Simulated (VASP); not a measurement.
# Nd in VASP: single point with PBE

Aim: the single point of Nd with PBE.

Everything below comes from runs of VASP 6.6.1. Logs are shortened: lines on timing, memory, paths and dates and some standing lists are left out, and cuts for length are marked.

**1. The cell of the first run**

The cell holds a cluster in a box, 1 atom: a = 9.130 Å, b = 9.130 Å, c = 9.130 Å, α = 90.00°, β = 90.00°, γ = 90.00°.

**2. Single point, PBE**

Input file INCAR:

```
SYSTEM = Nd
PREC = Accurate
ENCUT = 520
EDIFF = 1E-6
ISMEAR = -1
SIGMA = 0.1
LREAL = .FALSE.
LASPH = .TRUE.
NELM = 200
ALGO = Normal
ISIF = 2
LWAVE = .FALSE.
LCHARG = .FALSE.
GGA = PE
NBANDS = 13
GGA_COMPAT = .FALSE.
LMAXMIX = 6
```

Input file KPOINTS:

```
Automatic mesh
0
G
  1 1 1
  0 0 0
```

Input file POSCAR:

```
Nd
1.0
    9.1300000000      0.0000000000      0.0000000000
    0.0000000000      9.1300000000      0.0000000000
    0.0000000000      0.0000000000      9.1300000000
Nd
1
Direct
    0.5100000000      0.5200000000      0.4900000000
```

Potentials or basis: VASP PAW PBE potentials, release 64 (Nd).

Started as:

```sh
$ cat potpaw_PBE.64/Nd/POTCAR > POTCAR
$ mpirun -np 1 vasp_gam > vasp.out
```

OUTCAR:

```text
SYSTEM = Nd
   PREC = Accurate
   ENCUT = 520
   EDIFF = 1E-6
   ISMEAR = -1
   LREAL = .FALSE.
   LASPH = .TRUE.
   NELM = 200
   ISIF = 2
   GGA = PE

 ion  position               nearest neighbor table
   1  0.510  0.520  0.490-

  LATTYP: Found a simple cubic cell.
 ALAT       =     9.1300000000

  Lattice vectors:

 A1 = (   9.1300000000,   0.0000000000,   0.0000000000)
 A2 = (   0.0000000000,   9.1300000000,   0.0000000000)
 A3 = (   0.0000000000,   0.0000000000,   9.1300000000)

Analysis of symmetry for initial positions (statically):
=====================================================================
 Subroutine PRICEL returns:
 Original cell was already a primitive cell.

 Routine SETGRP: Setting up the symmetry group for a
 simple cubic supercell.

 Subroutine GETGRP returns: Found 48 space group operations
 (whereof  2 operations were pure point group operations)
 out of a pool of 48 trial point group operations.

The static configuration has the point symmetry C_1h.
 The point group associated with its full space group is O_h .

Analysis of symmetry for dynamics (positions and initial velocities):
=====================================================================
 Subroutine PRICEL returns:
 Original cell was already a primitive cell.

 Routine SETGRP: Setting up the symmetry group for a
 simple cubic supercell.

 Subroutine GETGRP returns: Found 48 space group operations
 (whereof  2 operations were pure point group operations)
 out of a pool of 48 trial point group operations.

The dynamic configuration has the point symmetry C_1h.
 The point group associated with its full space group is O_h .

 Subroutine INISYM returns: Found 48 space group operations
 (whereof  2 operations are pure point group operations),
 and found     1 'primitive' translations

----------------------------------------------------------------------------------------

                                     Primitive cell

  volume of cell :     761.0485

  direct lattice vectors                    reciprocal lattice vectors
     9.130000000  0.000000000  0.000000000     0.109529025  0.000000000  0.000000000
     0.000000000  9.130000000  0.000000000     0.000000000  0.109529025  0.000000000
     0.000000000  0.000000000  9.130000000     0.000000000  0.000000000  0.109529025

  length of vectors
[... 51 lines left out ...]
   LNONCOLLINEAR =      F non collinear calculations
   LSORBIT =      F    spin-orbit coupling
   LASPH  =      T    aspherical Exc in radial PAW
   ENCUT  =  520.0 eV  38.22 Ry    6.18 a.u.  16.98 16.98 16.98*2*pi/ulx,y,z
   NELM   =    200;   NELMIN=  2; NELMDL= -5     # of ELM steps
   EDIFF  = 0.1E-05   stopping-criterion for ELM
   LREAL  =      F    real-space projection
   EDIFFG = 0.1E-04   stopping-criterion for IOM
   NSW    =      0    number of steps for IOM
   IBRION =     -1    ionic relax: 0-MD 1-quasi-New 2-CG
   NFREE  =      0    steps in history (QN), initial steepest desc. (CG)
   ISIF   =      2    stress and relaxation
   ISYM   =      2    0-nonsym 1-usesym 2-fastsym
   POTIM  = 0.5000    time-step for ionic-motion
   TEBEG  =    0.0;   TEEND  =   0.0 temperature during run
   PSTRESS=    0.0 pullay stress
   NELECT =      14.0000    total number of electrons
   NUPDOWN=      -1.0000    fix difference up-down
   EMIN   =  10.00;   EMAX   =-10.00  energy-range for DOS
   EFERMI =   0.00;   METHOD = LEGACY
   ISMEAR =    -1;   SIGMA  =   0.10  broadening in eV -4-tet -1-fermi 0-gaus
   EFERMI_NEDOS =   21; number of points for ismear=-14 and -15
   IALGO  =     38    algorithm
   IMIX   =      4    mixing-type and parameters
     AMIX     =   0.40;   BMIX     =  1.00
     AMIX_MAG =   1.60;   BMIX_MAG =  1.00
  volume/ion in A,a.u.               =     761.05      5135.81
  Fermi-wavevector in a.u.,A,eV,Ry     =   0.432162  0.816668  2.541080  0.186764
  Thomas-Fermi vector in A             =   1.401772
   LORBIT       =      0    0 simple, 1 ext, 2 COOP (PROOUT), +10 PAW based schemes
   GGA     = PE    functional components
   LHFCALC =     F    Hartree Fock is set to
   AEXX    =    0.0000 exact exchange contribution
   IVDW    =     0    specifies the selected vdW correction
   LEPSILON=     F    determine dielectric tensor
   LRPA    =     F    only Hartree local field effects (RPA)
 non-spin polarized calculation
  energy-cutoff  :      520.00
  volume of cell :      761.05
 maximum number of plane-waves:     10189
 NGX is ok and might be reduce to    70
   NGX = 33   NGY = 33   NGZ = 33

 number of electron      14.0000001 magnetization

 Free energy of the ion-electron system (eV)
  ---------------------------------------------------
  ext. energy  EPLUGINS =         0.00000000
  ---------------------------------------------------
  free energy    TOTEN  =        -1.40262913 eV

  energy without entropy =       -0.52992738  energy(sigma->0) =       -0.96627826

 E-fermi :  -1.9932     XC(G=0):  -1.9689

 val. band max:       -3.1899703589   @ k =   0.0000   0.0000   0.0000
 cond. band min:      -1.8988644013   @ k =   0.0000   0.0000   0.0000
 fundamental gap:      1.2911059576
 Fermi energy:        -1.9932251970

 k-point     1 :       0.0000    0.0000    0.0000
  band No.  band energies     occupation
      1     -40.5276      2.00000
      2     -22.0840      2.00000
      3     -22.0840      2.00000
      4     -22.0840      2.00000
      5      -3.1900      1.99999
      6      -1.8989      0.56034
      7      -1.8989      0.56033
      8      -1.8989      0.56030
      9      -1.8960      0.54881
     10      -1.8958      0.54825
     11      -1.8958      0.54825
     12      -1.8958      0.54811
     13      -1.7229      0.12562

------------------------ aborting loop because EDIFF is reached ----------------------------------------

  FORCE on cell =-STRESS in cart. coord.  units (eV):
  Direction    XX          YY          ZZ          XY          YZ          ZX
  --------------------------------------------------------------------------------------
  -------------------------------------------------------------------------------------
  Total       -0.4370106     -0.4370106     -0.4370106     -0.0000000      0.0000000     -0.0000000
  in kB       -0.9200050     -0.9200050     -0.9200050     -0.0000000      0.0000000     -0.0000000
  external PRESSURE =      -0.9200050 kB  Pullay stress =       0.0000000 kB

 VOLUME and BASIS-vectors are now :
 -----------------------------------------------------------------------------
  energy-cutoff  :      520.00
  volume of cell :      761.05
      direct lattice vectors                 reciprocal lattice vectors
     9.130000000  0.000000000  0.000000000     0.109529025  0.000000000  0.000000000
     0.000000000  9.130000000  0.000000000     0.000000000  0.109529025  0.000000000
     0.000000000  0.000000000  9.130000000     0.000000000  0.000000000  0.109529025

 POSITION                                       TOTAL-FORCE (eV/Angst)
 -----------------------------------------------------------------------------------
      4.65630      4.74760      4.47370         0.000000      0.000000      0.000000
 -----------------------------------------------------------------------------------
    total drift:                               -0.000002      0.000005      0.000002

  FREE ENERGIE OF THE ION-ELECTRON SYSTEM (eV)
  ---------------------------------------------------
  free  energy   TOTEN  =        -1.4026291327 eV

  energy  without entropy=       -0.5299273782  energy(sigma->0) =       -0.96627826
```

stdout:

```text
POSCAR found type information on POSCAR Nd
 POSCAR found :  1 types and       1 ions
 scaLAPACK will be used
 LDA part: xc-table for (Slater+PW92), standard interpolation
 POSCAR, INCAR and KPOINTS ok, starting setup
 FFT: planning ... GRIDC
[... 16 lines left out ...]
|     the parameter NBANDS in file INCAR to ensure that the highest band      |
|     is unoccupied at all k-points. It is always recommended to include      |
|     a few unoccupied bands to accelerate the convergence of                 |
|     molecular-dynamics runs (even for insulators or semiconductors),        |
|     since the presence of unoccupied bands improves wavefunction            |
|     prediction and helps to suppress 'band-crossings'.                      |
|                                                                             |
 -----------------------------------------------------------------------------
```

Run time: 3.2 min. Hardware: 1 thread of Intel Xeon Platinum 8259CL at 2.50GHz (Skylake/Cascade Lake), shared host; peak memory 0.68 GiB.

What came out:

```yaml
Free_energy: -1.4026 eV
Gap_between_the_frontier_levels: zero (filled and empty bands touch)
```

Caveat: spin-orbit coupling is left out, which moves the levels of the heavy elements; semilocal functionals describe open f shells poorly, which spoils levels, moments and volumes.

A closer look at the VASP input:

There is a warning in the output of the VASP run above:

```
Your highest band is occupied at some k-points! Unless you are
performing a calculation for an insulator or semiconductor, without
unoccupied bands, you have included TOO FEW BANDS!! Please increase
the parameter NBANDS in file INCAR to ensure that the highest band
is unoccupied at all k-points. It is always recommended to include
a few unoccupied bands to accelerate the convergence of
molecular-dynamics runs (even for insulators or semiconductors),
since the presence of unoccupied bands improves wavefunction
prediction and helps to suppress 'band-crossings'.
```

With 13 bands the highest one wasn't always empty. A run without an empty band can't tell whether further states should be occupied, and if they should, its results are off.

So the calculation was run again with this line in the INCAR, all else as before:

```
NBANDS = 19
```

The warning no longer appears.

|  | first run | second run |
| --- | --- | --- |
| energy per atom, σ → 0 (eV) | -0.9663 | -0.9694 |
| pressure (GPa) | -0.09 | -0.08 |

With the change the energy per atom falls by 0.0031 eV. As far as this setting goes, the second run's values are the better ones. The other settings and the input cell are as before, and weren't tested.

Both runs used VASP 6.6.1, the later one in a build with local bug fixes that don't change this comparison. The second took 107 s on one core of an Intel Xeon 6975P-C, on a shared host.
